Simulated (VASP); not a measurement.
MgO:

```
Mg O
1.0
     3.45115    0.00000    0.00000
    -1.72557    2.98878    0.00000
     0.00000    0.00000    4.13761
Mg O
2 2
Direct
  0.33333 0.66667 0.25000
  0.66667 0.33333 0.75000
  0.66667 0.33333 0.25000
  0.33333 0.66667 0.75000
```

Base run:

| Item | Value |
| --- | --- |
| Program | VASP 6.6.1 |
| Functional | LDA |
| Potentials or basis | VASP PAW LDA potentials, release 64 (Mg, O) |
| Cutoff | 520 eV |
| k mesh | 12 × 12 × 6 |
| Occupations | fermi-dirac, width 0.02 eV |
| Spin | no spin polarisation |

Its results: band gap on the k mesh 3.49 eV, direct; pressure -1.7 GPa.

Problem. The run is repeated on the same cell with these changes: potentials or basis from VASP PAW LDA potentials, release 64 (Mg, O) to VASP PAW LDA potentials, release 64 (Mg_sv, O); cutoff from 520 eV to 600 eV; further incar settings from ALGO = Normal; EDIFF = 1e-06; NBANDS = 16 to ALGO = Normal; EDIFF = 1e-06; NBANDS = 24; valence electrons from 16 to 32. What comes out?

Solution. Band gap on the k mesh 3.50 eV, direct; pressure 0.4 GPa.

Caveats: the cutoff is under 1.25 times the usual one of these potentials, so pressure, stress and relaxed cells hold a basis-set (Pulay) error (some runs).

A k mesh can miss the band edges.

A closer look at the VASP input:

A setting needs another look in one of the VASP runs behind these results (MgO, LDA, 12×12×6 mesh, Mg_sv). ENCUT = 600 eV leaves little margin over the default cutoff (ENMAX) of the Mg_sv potential. An incomplete basis shows most in the stress, where it acts as a false pressure (Pulay stress), and so also in a relaxed cell. The usual choice for stresses is about 1.3 times the largest ENMAX.

The run was repeated with this line in the INCAR, and nothing else changed:

```
ENCUT = 650
```

|  | first run | second run |
| --- | --- | --- |
| pressure (GPa) | 0.36 | 0.03 |
| gap on the k mesh (eV) | 3.50 | 3.50 |

With the change the pressure falls by 0.33 GPa. As far as this setting goes, the second run's values are the better ones. The other settings and the input cell are as before, and weren't tested.

Both runs used VASP 6.6.1, the later one in a build with local bug fixes that don't change this comparison. The second took 64 s on one core of an Intel Xeon Platinum 8375C, on a shared host.

Launch command of the runs: `mpirun -np 1 vasp_std > vasp.out`
